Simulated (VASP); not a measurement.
Wanted: the native input for a VASP 6.6.1 run.

```
Task                   : single point
Functional             : LDA
Potentials or basis    : VASP PAW LDA potentials, release 64 (Mg_sv, O)
Cutoff                 : 600 eV
k mesh                 : 9 × 9 × 8
Occupations            : gaussian, width 0.05 eV
Spin                   : no spin polarisation
Dipole correction      : no
Further INCAR settings : ALGO = Normal; EDIFF = 1e-06; NBANDS = 15
```

The structure of MgO lies in POSCAR:

```
MgO
1.0
    3.0261615305      0.0000000000      0.0000000000
   -1.5130807653      2.6207327614      0.0000000000
    0.0000000000      0.0000000000      2.5992896000
Mg O
1 1
Direct
    0.0000000000      0.0000000000      0.0000000000
    0.3333333333      0.6666666667      0.5000000000
```

This cell differs from its parent crystal: strain +0.030 along x and y, -0.030 along z.

The input as run:

INCAR

```
PREC = Accurate
ENCUT = 600
EDIFF = 1E-6
ISMEAR = 0
SIGMA = 0.05
LREAL = F
LASPH = T
NELM = 120
ALGO = Normal
ISIF = 2
LWAVE = F
LCHARG = T
GGA = CA
LELF = T
LVHAR = T
NBANDS = 15
GGA_COMPAT = F
```

KPOINTS

```
Automatic mesh
0
Gamma
  9 9 8
```

Potentials or basis: VASP PAW LDA potentials, release 64 (Mg_sv, O).

Command:

```bash
$ cat potpaw_LDA.64/Mg_sv/POTCAR potpaw_LDA.64/O/POTCAR > POTCAR
$ mpirun -np 1 vasp_std > vasp.out
```

It gave:

- Pressure: -10.9 GPa
- Band gap on the k mesh: 2.33 eV, indirect (least direct gap 2.62 eV)

Caveat: the cell differs from its parent crystal (strain +0.030 along x and y, -0.030 along z); the cutoff is under 1.25 times the usual one of these potentials, so pressure, stress and relaxed cells hold a basis-set (Pulay) error.

Wall time 14 s on 1 thread of AMD EPYC 7R43 64-Core Processor (Zen 3), on a shared host, peak memory 0.11 GiB.

A closer look at the VASP input:

A setting needs another look in the VASP run above. ENCUT = 600 eV leaves little margin over the default cutoff (ENMAX) of the Mg_sv potential. An incomplete basis shows most in the stress, where it acts as a false pressure (Pulay stress), and so also in a relaxed cell. The usual choice for stresses is about 1.3 times the largest ENMAX.

The run was repeated with this line in the INCAR, all else as before:

```
ENCUT = 650
```

|  | first run | second run |
| --- | --- | --- |
| pressure (GPa) | -10.93 | -11.24 |
| gap on the k mesh (eV) | 2.33 | 2.32 |

With the change the pressure falls by 0.31 GPa. As far as this setting goes, the second run's values are the better ones. The other settings and the input cell are as before, and weren't tested.

Both runs used VASP 6.6.1, the later one in a build with local bug fixes that don't change this comparison. The second took 8.1 s on one core of an Intel Xeon 6975P-C, on a shared host.
